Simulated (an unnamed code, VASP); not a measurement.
## Sr3O2: VASP beside the unnamed code

INCAR

```
  PREC = Accurate
  ENCUT = 1340
  EDIFF = 1E-7
  ISMEAR = 0
  SIGMA = 0.1
  LREAL = F
  LASPH = T
  NELM = 120
  ALGO = Normal
  ISIF = 3
  LWAVE = F
  LCHARG = F
  GGA = PE
  IBRION = 2
  NSW = 90
  EDIFFG = -0.04
  GGA_COMPAT = F
  NELMIN = 4
```

KPOINTS

```
regular mesh
0
Gamma
  4 4 4
```

POSCAR

```
Sr3O2
1.0
    4.2305399700      0.0000000000      0.0000000000
    0.0000000000      4.2305399700      0.0000000000
    0.0000000000      0.0000000000      4.2305399700
Sr O
3 2
Direct
    0.0000000000      0.5000000000      0.5000000000
    0.5000000000      0.0000000000      0.5000000000
    0.5000000000      0.5000000000      0.0000000000
    0.5000000000      0.5000000000      0.5000000000
    0.0000000000      0.0000000000      0.0000000000
```

Input for the unnamed code:

```yaml
crystal:
  lattice:
    - [4.23053997, 0.0, 0.0]
    - [0.0, 4.23053997, 0.0]
    - [0.0, 0.0, 4.23053997]
  atoms:
    - { symbol: Sr, position: [0.0, 0.5, 0.5] }
    - { symbol: Sr, position: [0.5, 0.0, 0.5] }
    - { symbol: Sr, position: [0.5, 0.5, 0.0] }
    - { symbol: O, position: [0.5, 0.5, 0.5] }
    - { symbol: O, position: [0.0, 0.0, 0.0] }
basis:
  ecutwfc: 420
kpoints:
  mp_grid: { grid: [4, 4, 4] }
hamiltonian:
  xc: pbe
scf:
  occupations: { method: gaussian, width: 0.1 }
  lower_state_search: "off"
output:
  forces: true
  stress: true
  eigenvalues: true
relax:
  adjacent_minimum: "off"
  f_tol: 0.04
  max_steps: 70
  cell: { stress_tol: 0.4 }
```

Alike in both runs: task relaxation of cell and atoms; functional PBE; k mesh 4 × 4 × 4; occupations gaussian, width 0.1 eV; no spin polarisation.

|  | VASP | unnamed code |
| --- | --- | --- |
| version | VASP 6.6.1 | unnamed code |
| potentials or method | VASP PAW PBE potentials, release 64 (Sr_sv, O_h) | scalar-relativistic, plane waves, PAW |
| plane-wave cutoff (eV) | 1340 | 420 |
| valence electrons in the cell | 42 | 42 |

|  | VASP | unnamed code | unnamed code less VASP |
| --- | --- | --- | --- |
| gap on the k mesh at the Fermi level, each at its own relaxed structure (eV) | none | none | - |
| relaxed volume (Å³/atom) | 25.62 | 25.41 | -0.207 |
| relaxed length of the cell vector where the two differ most in proportion (Å) | 5.041 | 5.027 | -0.0136 |

A gap of «none» marks a metal or a gap that the smearing closes.

The k mesh is coarse, so the values compare programs but aren't converged. Noted on VASP's run: the volume moved by over 15 %; too few bands were computed for a metal, which may touch its energy and stress.

Time and hardware:

- unnamed code: 21 s of wall time on 1 thread of an Arm Neoverse V1, started by `dft run input.yaml --threads 1 --pin off --max-ram 2048MiB --backend cpu --events-out ev --progress --plain --runs-dir out`.

Each run was timed once on a shared host, so it is rough. The unnamed code's time covers its whole relaxation, of 9 steps. The unnamed code was a development build. These times show the scale of the cost.

Checking the settings:

The output of the VASP run above holds a warning:

```
Your highest band is occupied at some k-points! Unless you are
performing a calculation for an insulator or semiconductor, without
unoccupied bands, you have included TOO FEW BANDS!! Please increase
the parameter NBANDS in file INCAR to ensure that the highest band
is unoccupied at all k-points. It is always recommended to include
a few unoccupied bands to accelerate the convergence of
molecular-dynamics runs (even for insulators or semiconductors),
since the presence of unoccupied bands improves wavefunction
prediction and helps to suppress 'band-crossings'.
```

With 25 bands the highest one wasn't always empty. A run without an empty band can't tell whether further states should be occupied, and if they should, its results are off.

So the calculation was run again with this line in the INCAR, and nothing else changed:

```
NBANDS = 35
```

The warning no longer appears.

|  | first run | second run |
| --- | --- | --- |
| relaxed volume per atom (Å³) | 25.62 | 25.56 |
| relaxed length of the first cell vector (Å) | 5.041 | 5.037 |

Here the values hardly move, which could only be known by checking.

Both runs used VASP 6.6.1, the later one in a build with local bug fixes.
